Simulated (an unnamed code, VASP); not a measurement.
# Cross-check of PtS2 between VASP and the unnamed code, part 2 of 3

Wanted: the spread between two codes on one cell, functional and k mesh. The cell is taken from a series of runs on this material, whose earlier steps may have relaxed, scaled, displaced or heated it; both programs get it as it stands.

VASP 6.6.1 and the unnamed code.

So far: Starting point; VASP: zone-centre phonons, PBEsol, pair 1.

**3. The unnamed code: zone-centre phonons, PBEsol, pair 1**

Level of this step: the unnamed code beside VASP: Kohn-Sham DFT, plane waves, PBEsol (unnamed code).

The unnamed code runs on its PAW soft_1 files.

The same cell, functional and mesh now go to the unnamed code, which takes its cutoff from its data sets.

File input.yaml:

```yaml
crystal:
  lattice:
    - [3.5358486852, 0.0, 0.0]
    - [-1.7679243426, 3.0927561331, 0.0]
    - [0.0, 0.0, 29.504]
  atoms:
    - { symbol: Pt, position: [0.0, 0.0, 0.3389370933] }
    - { symbol: S, position: [0.3323007448, 0.6646014895, 0.3798307186] }
    - { symbol: S, position: [0.6676992552, 0.3353985105, 0.298043468] }
  periodic: [true, true, false]
kpoints:
  mp_grid: { grid: [9, 9, 1] }
hamiltonian:
  xc: pbesol
  pseudopotentials: { kind: paw, paw: { folder: soft_1 }, xc_functional: pbe }
scf:
  occupations: { method: fixed }
output:
  eigenvalues: true
phonons:
  method: dfpt
```

Started as:

```bash
dft run input.yaml --threads 4 --pin off --max-ram 16384MiB --backend cpu --events-out ev --progress --plain --runs-dir out
```

Numbers of over 12 decimals in the logs are rounded to 6 here.

Output:

```text
Warning: crystal.symmetry: narrowed to the stabiliser of the run's FFT grids — unitary ops 4 → 2. A phonons.method: dfpt run fills in the rows of the dynamical matrix that it does not solve by its symmetry operations, which is exact only for operations that map its FFT grids onto themselves: filled in by any other, the frequencies could depend on the order in which like atoms are typed, or, by more than the grids' own error, on where the crystal sits among the grids' points. Excluded: 2 operations. The run can therefore solve more perturbations, solve them on more k-points, or both, and cost more. [rest of the remark cut]
Engine: dft, aarch64-unknown-linux-gnu
Pseudopotentials: kind: paw
Pseudopotential: Pt, paw, valence charge 18, recommended cutoff 420 eV (normal), soft_1/Pt.paw
Pseudopotential: S, paw, valence charge 6, recommended cutoff 420 eV (normal), soft_1/S.paw
Functional definition: PBEsol
  exchange = pbesol_x
  correlation = pbesol_c
Crystal: 3 atoms, lattice volume = 322.642 Å³
Basis set: ecut = 420 eV, 6253 PW (Γ), exchange–correlation on 48×48×400 points (8 copies of the dense FFT grid, shifted against one another)
Bands: 19, of which v1, the nominal top of the filled ones, is band 15 counted from 1 (14 counted from 0)
Symmetry: 4 space group operations
k-points: 25 of 81 (irreducible under 2 space group operations, time reversal used)
Non-local potential: Pt, projectors of the file, l = 0: 3, l = 1: 2, l = 2: 2, l = 3: 1
Non-local potential: S, projectors of the file, l = 0: 2, l = 1: 2, l = 2: 1
PAW form: soft (Blöchl's): semilocal exchange-correlation on the pseudo side does not see the compensation charge
PAW frozen core: Pt, regenerated for the run's functional, and the local potential with it (the file was generated under x = pbe(κ = 0.804, μ = 0.219515), c = pbe(β = 0.066725))
PAW frozen core: S, regenerated for the run's functional, and the local potential with it (the file was generated under x = pbe(κ = 0.804, μ = 0.219515), c = pbe(β = 0.066725))
PAW one-centre angular grid: Pt, 590 points (default); XC on 64 Gauss nodes
PAW one-centre angular grid: S, 110 points (default); XC on 64 Gauss nodes
Initial density: superposition of atomic densities (neutral atoms: chi_scale 0, normalization atom)
Initial wavefunctions: pseudopotential atomic-orbital guess
Functional: x = pbesol(κ = 0.804, μ = 0.123457), c = pbesol(β = 0.046)
SCF iter   1: F=—  HF=-14157.733099 eV  |F-HF|=—  |Δ(HF+E_count)|=         —  Δρ=4.18e-2  dr2=6.70e0  ethr=3.10e-3  ⟨swp⟩=7.8  Hψ=3145  notcnv=0  defer=49
preconditioner: auto → none  [insulator: Δε(μ)=1.765 eV  Ē_g=9.351 eV  n_scr=16 (ndim 8)  ℏωp=9.7 eV  f_vac=0.786  ε∞_Penn≈2.1]
SCF iter   2: F=—  HF=-14158.657233 eV  |F-HF|=—  |Δ(HF+E_count)|=   9.24e-1  Δρ=4.11e-2  dr2=1.09e1  ethr=3.10e-3  ⟨swp⟩=5.5  Hψ=1821  notcnv=0  defer=50
SCF iter   3: F=—  HF=-14156.466316 eV  |F-HF|=—  |Δ(HF+E_count)|=    2.19e0  Δρ=1.16e-2  dr2=4.38e-1  ethr=3.10e-3  ⟨swp⟩=4.7  Hψ=1532  notcnv=0  defer=50
SCF iter   4: F=—  HF=-14156.386609 eV  |F-HF|=—  |Δ(HF+E_count)|=   7.97e-2  Δρ=2.88e-3  dr2=3.40e-2  ethr=1.46e-3  ⟨swp⟩=3.7  Hψ=1153  notcnv=0  defer=50
SCF iter   5: F=—  HF=-14156.379234 eV  |F-HF|=—  |Δ(HF+E_count)|=   7.37e-3  Δρ=6.43e-4  dr2=2.06e-3  ethr=1.13e-4  ⟨swp⟩=3.2  Hψ=1069  notcnv=0  defer=50
SCF iter   6: F=—  HF=-14156.378858 eV  |F-HF|=—  |Δ(HF+E_count)|=   3.76e-4  Δρ=1.02e-4  dr2=1.01e-4  ethr=6.87e-6  ⟨swp⟩=3.6  Hψ=1168  notcnv=0  defer=50
SCF iter   7: F=—  HF=-14156.378839 eV  |F-HF|=—  |Δ(HF+E_count)|=   1.90e-5  Δρ=2.37e-5  dr2=9.20e-7  ethr=3.38e-7  ⟨swp⟩=3.3  Hψ=996  notcnv=0  defer=50
SCF iter   8: F=—  HF=-14156.378805 eV  |F-HF|=—  |Δ(HF+E_count)|=   3.41e-5  Δρ=4.94e-6  dr2=5.96e-8  ethr=3.07e-9  ⟨swp⟩=4.0  Hψ=1285  notcnv=0  defer=50
SCF iter   9: F=—  HF=-14156.378805 eV  |F-HF|=—  |Δ(HF+E_count)|=  4.00e-10  Δρ=1.11e-6  dr2=6.44e-9  ethr=1.99e-10  ⟨swp⟩=3.2  Hψ=950  notcnv=0  defer=50
SCF iter  10: F=—  HF=-14156.378805 eV  |F-HF|=—  |Δ(HF+E_count)|=  9.24e-10  Δρ=3.33e-7  dr2=4.78e-10  ethr=2.15e-11  ⟨swp⟩=3.6  Hψ=1068  notcnv=0  defer=50
SCF iter  11: F=-14156.378805 eV  HF=-14156.378805 eV  |F-HF|=2.18e-11  |Δ(HF+E_count)|=  1.24e-10  Δρ=7.73e-8  dr2=9.00e-12  ethr=1.00e-12  ⟨swp⟩=27.4  Hψ=6432  notcnv=0
SCF 1 converged in 11 iterations: F = -14156.378805 eV  dr2 = 9.00e-12
  greatest PAW one-centre occupation: 1.000 electrons in one spin orbital (limit 2), on the Pt atom at site 0 (counted from 0), in its partial waves of l = 0
DFPT response loops at Γ: preconditioner auto → none (the input reference at scf.mixing.eps_inf says where Resta's filter doesn't serve); β = 0.50; Broyden in place of MSR1
SCF converged after 11 iterations
Free energy (F): -14156.378805 eV
Harris-Foulkes:  -14156.378805 eV  (|F-HF|=2.18e-11)
Internal energy: -14156.378805 eV  (E = F + TS)
E sigma→0 (E₀):  -14156.378805 eV
Fermi energy:    -6.391490 eV
--- Per-component energies (eV) ---
  E_band       = -810.771886
  E_kinetic    = 805.563641
  E_local      = -49506.870962  (includes V_loc(G=0)·N_el)
  E_nonlocal   = 275.567468
  E_hartree    = 24194.575039
  E_xc         = -406.242947
  E_vxc        = -435.003837  (∫ρ·V_xc dr)
  E_paw        = -10530.001365  (= ΣΔE_a)
  E_vpaw       = -339.179264  (= ΣTr[D̂ρ^β])
  E_aug_tail   = 0.001110  (compensation charges beyond the density's cutoff)
  E_ewald      = 21010.618282
  E_core_change = 0.410930  (= ΣΔE_core)
  E_smearing   = -0.000000  (= −TS)
  E_closure    = -0.000000  (closes the sum)
  Σ components = -14156.378805   (vs F -14156.378805, Δ=0.00e0)
--- Band table (eV; the first three rows and the last of 25) ---
  k-point 0: bands = [... 11 lower, -7.1216, -7.0498, -6.7009, -6.6326, -3.0567, -3.0553, -0.8652, -0.6660]
  k-point 1: bands = [... 11 lower, -7.7806, -6.8147, -6.5748, -6.4120, -3.7868, -3.2615, -0.5107, -0.2795]
  k-point 2: bands = [... 11 lower, -8.3816, -6.6879, -6.5938, -6.5007, -4.5999, -3.5061, -0.0274, 0.2794]
  k-point 24: bands = [... 11 lower, -8.4727, -7.9572, -7.5215, -6.4593, -4.4444, -3.7680, 0.3990, 1.0613]
--- Phonons (Γ-DFPT): 9 representative perturbations + reference, on 25 of 81 k-points (Σ response iterations 46) ---
  ASR residual: 2.255e-4 → 0.000e0 eV/Å²; symmetrization residual: 7.556e-6 eV/Å²
  The last average, over the group as it would stand without the narrowing to the FFT grids, took up to 4.946e-6 eV/Å² of the zone centre's force constants
  ASR residual per site (eV/Å²): 2.26e-4 3.11e-5 3.63e-5
  Γ frequencies (cm⁻¹): 0.00 0.00 0.00 297.90 300.08 314.73 318.20 325.63 332.93
  non-analytic LO–TO correction: not included (Born effective charges unavailable; polar crystals: no LO–TO splitting at Γ)
```

It took 43 s on 4 threads of Arm Neoverse V2, shared host; peak memory 0.96 GiB.

In the SCF lines HF is the Harris–Foulkes energy and dr2 the Hartree energy of the density residual, in eV; the loop may stop once dr2 is under the threshold and the program's other checks hold. Hψ counts applications of the Hamiltonian.

**4. Side by side**

Known differences besides the potentials themselves: fixed occupations in the unnamed code, narrow Gaussian smearing in VASP; the unnamed code cuts the interaction across the vacuum, VASP repeats the sheet with a dipole correction (LDIPOL); the data sets hold 30 valence electrons in the unnamed code (on its PAW soft_1 files) and 22 in VASP; the cutoff is 420 eV in the unnamed code and 500 eV in VASP; the unnamed code makes its cores anew for this functional, VASP keeps those of its PBE data sets. Total energies have different zeros and are not compared.

Both answers:

| quantity | unnamed code | VASP | difference |
| --- | --- | --- | --- |
| optical mode 1 (cm⁻¹) | 297.9 | 297.2 | +0.23 % |
| optical mode 2 (cm⁻¹) | 300.1 | 299.3 | +0.25 % |
| optical mode 3 (cm⁻¹) | 314.7 | 315.0 | -0.07 % |
| optical mode 4 (cm⁻¹) | 318.2 | 318.3 | -0.05 % |
| optical mode 5 (cm⁻¹) | 325.6 | 328.0 | -0.71 % |
| optical mode 6 (cm⁻¹) | 332.9 | 333.1 | -0.04 % |

Modes are paired by rising frequency, not by their patterns, so a pair may set unlike modes beside each other; they are those without the splitting of longitudinal modes. Where the cell holds vacuum, a pressure given here is an average over it and none of the material.

**5. The unnamed code: zone-centre phonons, PBEsol, pair 2**

Second derivatives magnify differences that forces hide, and they need a tight electronic threshold.

The cell is taken from a series of runs on this material, whose earlier steps may have relaxed, scaled, displaced or heated it; both programs get it as it stands.

input.yaml, the sections that differ from step 3:

```yaml
crystal:
  lattice:
    - [3.6065656589, 0.0, 0.0]
    - [-1.8032828294, 3.0621347853, 0.0]
    - [0.0, 0.0, 29.504]
  atoms:
    - { symbol: Pt, position: [0.0, 0.0, 0.3389370933] }
    - { symbol: S, position: [0.33535727, 0.67071454, 0.3794881441] }
    - { symbol: S, position: [0.66464273, 0.32928546, 0.2983860425] }
  periodic: [true, true, false]
# kpoints, hamiltonian, scf, output, phonons: as in step 3
```

Output:

```text
[...]
Crystal: 3 atoms, lattice volume = 325.836 Å³
Basis set: ecut = 420 eV, 6303 PW (Γ), exchange–correlation on 60×60×400 points (8 copies of the dense FFT grid, shifted against one another)
Bands: 19, of which v1, the nominal top of the filled ones, is band 15 counted from 1 (14 counted from 0)
Symmetry: 4 space group operations
[...]
k-point 2: bands = [... 11 lower, -8.3206, -6.8068, -6.6161, -6.3825, -4.5931, -3.5403, -0.0984, 0.2810]
  k-point 24: bands = [... 11 lower, -8.6214, -7.8685, -7.5336, -6.4810, -4.3973, -3.9265, 0.5102, 1.0531]
[...]
ASR residual: 4.252e-4 → 0.000e0 eV/Å²; symmetrization residual: 7.710e-6 eV/Å²
[...]
ASR residual per site (eV/Å²): 4.25e-4 3.72e-5 2.71e-5
  Γ frequencies (cm⁻¹): 0.00 0.00 0.00 295.28 300.24 308.82 315.89 325.34 330.58
[...]
[key lines of the parts left out:]
SCF converged after 11 iterations
Free energy (F): -14156.369833 eV
Fermi energy:    -6.370489 eV
```

The job ended after 48 s (4 threads of Arm Neoverse V2, shared host; peak memory 1.1 GiB).

**6. VASP: zone-centre phonons, PBEsol, pair 2**

The same cell, functional and mesh now go to VASP, with its own data sets.

File INCAR:

```
SYSTEM = PtS2
PREC = Accurate
ENCUT = 500
EDIFF = 1E-08
NELM = 120
ISMEAR = 0
SIGMA = 0.01
LREAL = .FALSE.
ALGO = Normal
GGA = PS
NBANDS = 17
LASPH = .TRUE.
LORBIT = 11
LWAVE = .FALSE.
LCHARG = .FALSE.
ISIF = 2
LDIPOL = .TRUE.
IDIPOL = 3
DIPOL = 0.5 0.5 0.339
LVHAR = .TRUE.
IBRION = 8
GGA_COMPAT = .FALSE.
EFERMI = MIDGAP
NELMDL = -8
KPAR = 2
```

File POSCAR:

```
PtS2
1.0
    3.6065656589      0.0000000000      0.0000000000
   -1.8032828294      3.0621347853      0.0000000000
    0.0000000000      0.0000000000     29.5040000000
Pt S
1 2
Direct
    0.0000000000      0.0000000000      0.3389370933
    0.3353572700      0.6707145400      0.3794881441
    0.6646427300      0.3292854600      0.2983860425
```

File KPOINTS:

```
Automatic mesh
0
Gamma
9 9 1
0 0 0
```

The projector-augmented-wave data sets are Pt and S (PBE family, release 64).

Started as:

```bash
mpirun -np 2 vasp_std
```

Output:

```text
[banner, memory and clock lines left out]
running    2 mpi-ranks, on    1 nodes
[...]
[... a notice as in an earlier step ...]

 LDA part: xc-table for (Slater+PW92), standard interpolation
 POSCAR, INCAR and KPOINTS ok, starting setup
[...]
entering main loop
       N       E                     dE             d eps       ncg     rms          rms(c)
DAV:   1     0.173909775837E+03    0.17391E+03   -0.69175E+03   850   0.889E+02
DAV:   2     0.107902143611E+01   -0.17283E+03   -0.16390E+03  1438   0.164E+02
DAV:   3    -0.180001572972E+02   -0.19079E+02   -0.18976E+02  1120   0.705E+01
DAV:   4    -0.183103045896E+02   -0.31015E+00   -0.30979E+00  1182   0.109E+01
[...]
DAV:  32    -0.169258540903E+02   -0.13626E-07   -0.19080E-10   894   0.965E-05    0.511E-05
DAV:  33    -0.169258541044E+02   -0.14083E-07    0.13927E-10   883   0.376E-05    0.107E-05
DAV:  34    -0.169258541118E+02   -0.73785E-08    0.19452E-10   851   0.186E-05
   1 F= -.16925854E+02 E0= -.16925854E+02  d E =0.000000E+00
[...]
RMM:  18    -0.971883372811E-01   -0.43907E-10   -0.57208E-07  1435   0.121E-04    0.184E-07
RMM:  19    -0.971883370660E-01    0.21507E-09   -0.56554E-07  1472   0.121E-04    0.117E-07
RMM:  20    -0.971883369956E-01    0.70466E-10   -0.57072E-07  1440   0.120E-04    0.850E-08
 first order change of Fermi-energy   0.14981E+00
 force on displaced ion       2 direction 2 :  -0.000  -9.725  -0.078
 Linear response progress:
  Degree of freedom:   6/  6
       N       E                     dE             d eps       ncg     rms          rms(c)
RMM:   1    -0.149324189611E+00   -0.14932E+00   -0.28531E-02  2202   0.204E+00
RMM:   2    -0.136547158049E+00    0.12777E-01   -0.59778E-03  1500   0.486E-01    0.307E-01
RMM:   3    -0.134450286637E+00    0.20969E-02   -0.14078E-02  1574   0.447E-01    0.249E-01
RMM:   4    -0.132813056720E+00    0.16372E-02   -0.16764E-03  1482   0.191E-01    0.116E-01
[...]
RMM:  25    -0.133284073267E+00   -0.27253E-07    0.47350E-07  1518   0.106E-04    0.349E-07
RMM:  26    -0.133284093512E+00   -0.20245E-07    0.46181E-07  1568   0.106E-04    0.135E-07
RMM:  27    -0.133284094256E+00   -0.74396E-09    0.46471E-07  1471   0.106E-04    0.787E-08
 first order change of Fermi-energy  -0.50904E+00
 force on displaced ion       2 direction 3 :  -0.000  -0.085 -11.233
 Linear response finished
```

From OUTCAR (step 6):

```text
  Total       -1.3452271     -0.4513820     -0.0783782     -0.0000000     -0.0019893     -0.0000000
  in kB       -6.6146544     -2.2195032     -0.3853956     -0.0000000     -0.0097818     -0.0000000
  external PRESSURE =      -3.0731844 kB  Pullay stress =       0.0000000 kB

 POSITION                                       TOTAL-FORCE (eV/Angst)
 -----------------------------------------------------------------------------------
      0.00000      0.00000     10.00000         0.000000     -0.000000      0.000000
      0.00000      2.05382     11.19642        -0.000000     -0.000782     -0.020537
      1.80328      1.00832      8.80358         0.000000      0.000782      0.020537
 -----------------------------------------------------------------------------------
    total drift:                                0.000000      0.000000     -0.000006

[... 1 part as in an earlier step ...]

[... 1 further part left out ...]
```

**7. Comparison**

What differs besides the data sets and the points named for the pairs above, as far as they apply: the data sets hold 30 valence electrons in the unnamed code (on its PAW soft_1 files) and 22 in VASP. Total energies have different zeros and are not compared.

The two programs side by side:

| quantity | unnamed code | VASP | difference |
| --- | --- | --- | --- |
| optical mode 1 (cm⁻¹) | 295.3 | 294.6 | +0.23 % |
| optical mode 2 (cm⁻¹) | 300.2 | 299.4 | +0.27 % |
| optical mode 3 (cm⁻¹) | 308.8 | 308.9 | -0.03 % |
| optical mode 4 (cm⁻¹) | 315.9 | 316.1 | -0.06 % |
| optical mode 5 (cm⁻¹) | 325.3 | 327.5 | -0.64 % |
| optical mode 6 (cm⁻¹) | 330.6 | 330.7 | -0.04 % |

Modes are paired by rising frequency, not by their patterns, so a pair may set unlike modes beside each other; they are those without the splitting of longitudinal modes. Where the cell holds vacuum, a pressure given here is an average over it and none of the material.

**8. The unnamed code: zone-centre phonons, PBEsol, pair 3**

Second derivatives magnify differences that forces hide, and they need a tight electronic threshold.

The cell is taken from a series of runs on this material, whose earlier steps may have relaxed, scaled, displaced or heated it; both programs get it as it stands.

input.yaml, the sections that differ from step 5:

```yaml
crystal:
  lattice:
    - [3.5358486852, 0.0, 0.0]
    - [-1.7679243426, 3.123377481, 0.0]
    - [0.0, 0.0, 29.504]
  atoms:
    - { symbol: Pt, position: [0.0, 0.0, 0.3389370933] }
    - { symbol: S, position: [0.3313525224, 0.6627050449, 0.3794888086] }
    - { symbol: S, position: [0.6686474776, 0.3372949551, 0.298385378] }
  periodic: [true, true, false]
# kpoints, hamiltonian, scf, output, phonons: as in step 5
```

Started as:

```bash
dft run input.yaml --threads 4 --pin off --max-ram 16384MiB --backend cpu --events-out ev --progress --plain --runs-dir out
```

Output:

```text
[...]
Crystal: 3 atoms, lattice volume = 325.836 Å³
Basis set: ecut = 420 eV, 6277 PW (Γ), exchange–correlation on 48×48×400 points (8 copies of the dense FFT grid, shifted against one another)
Bands: 19, of which v1, the nominal top of the filled ones, is band 15 counted from 1 (14 counted from 0)
Symmetry: 4 space group operations
[...]
k-point 2: bands = [... 11 lower, -8.3975, -6.7005, -6.5823, -6.5219, -4.6320, -3.5221, -0.0559, 0.2572]
  k-point 24: bands = [... 11 lower, -8.4572, -7.9696, -7.5265, -6.4561, -4.4507, -3.7803, 0.3120, 1.0433]
[...]
ASR residual: 1.251e-4 → 0.000e0 eV/Å²; symmetrization residual: 6.371e-6 eV/Å²
[...]
ASR residual per site (eV/Å²): 6.44e-5 1.25e-4 1.23e-4
  Γ frequencies (cm⁻¹): 0.00 0.00 0.00 295.42 300.09 308.83 315.96 325.25 330.57
[...]
[key lines of the parts left out:]
SCF converged after 11 iterations
Free energy (F): -14156.369821 eV
Fermi energy:    -6.382569 eV
```

It took 45 s on 4 threads of Arm Neoverse V2, shared host; peak memory 0.96 GiB.

**Rerun: the dipole correction in a response run**

The input of VASP's phonon run in step 6 combines linear response (IBRION = 8) with the dipole correction (LDIPOL). VASP doesn't warn of that, but in this version the combination can spoil the modes that move atoms along the normal.

The rerun leaves the dipole correction out. Changes to INCAR:

```diff
-LDIPOL = .TRUE.
-IDIPOL = 3
-DIPOL = 0.5 0.5 0.339
-LVHAR = .TRUE.
-KPAR = 2
+KPAR = 8
```

KPAR shares the k points among the ranks. The runs side by side:

| run | LDIPOL |
| --- | --- |
| first run | on |
| rerun | off |
| finite displacements | on |

The modes in cm⁻¹, with imaginary ones negative and each column sorted, so that a row need not be the same vibration throughout:

| no. | first run | rerun | finite displacements | unnamed code, unchanged |
| --- | --- | --- | --- | --- |
| 1 | -2.0 | -0.1 | -0.1 | 0.0 |
| 2 | 0.0 | 0.0 | 0.0 | 0.0 |
| 3 | 0.0 | 0.0 | 0.0 | 0.0 |
| 4 | 294.6 | 294.6 | 294.7 | 295.3 |
| 5 | 299.4 | 299.4 | 299.5 | 300.2 |
| 6 | 308.9 | 308.9 | 309.0 | 308.8 |
| 7 | 316.1 | 316.1 | 316.1 | 315.9 |
| 8 | 327.5 | 326.0 | 326.1 | 325.3 |
| 9 | 330.7 | 330.4 | 330.4 | 330.6 |

Finite displacements (IBRION = 6) are an independent check, and do work with the dipole correction. Row by row, the rerun and that check differ by at most 0.2 cm⁻¹. The first run was on 2 MPI ranks of Intel Xeon Platinum 8259CL at 2.50GHz (Skylake/Cascade Lake), shared host. The new runs used another build of VASP 6.6.1, on 8 MPI ranks of AMD EPYC (Zen 5) in a virtual machine, shared host.

Other runs of this study shared this setting, and were rerun too (modes are numbered from the lowest):

| run | quantity | first | rerun |
| --- | --- | --- | --- |
| PBEsol phonon run, first cell vector 3.536 Å | mode 1 (cm⁻¹) | -2.3 | -0.1 |
|  | mode 8 (cm⁻¹) | 328.0 | 326.3 |
| PBEsol phonon run, first cell vector 3.536 Å | mode 1 (cm⁻¹) | -2.0 | -0.1 |
|  | mode 8 (cm⁻¹) | 327.3 | 325.9 |

Row by row, the first run and the rerun differ by at most 1.9 cm⁻¹. Row by row, the rerun and the unnamed code differ by at most 0.9 cm⁻¹. The other numbers above are still those of the first settings.

(Part 2 of 3 ends here.)

[Lines on the potential files, build, host, timing and source positions are cut from VASP's logs without a mark.]

[Logs are printed without paths, hosts, clocks, repeated set-up lines and the standing remarks that a program may print on its own settings, such as how far it seeks lower states.]

[Hosts, paths, dates, database ids (printed as entryN), source tags and the programs' standing remarks are cut or masked in the printed files.]

[VASP runs that did not converge can be left out without a line of their own.]
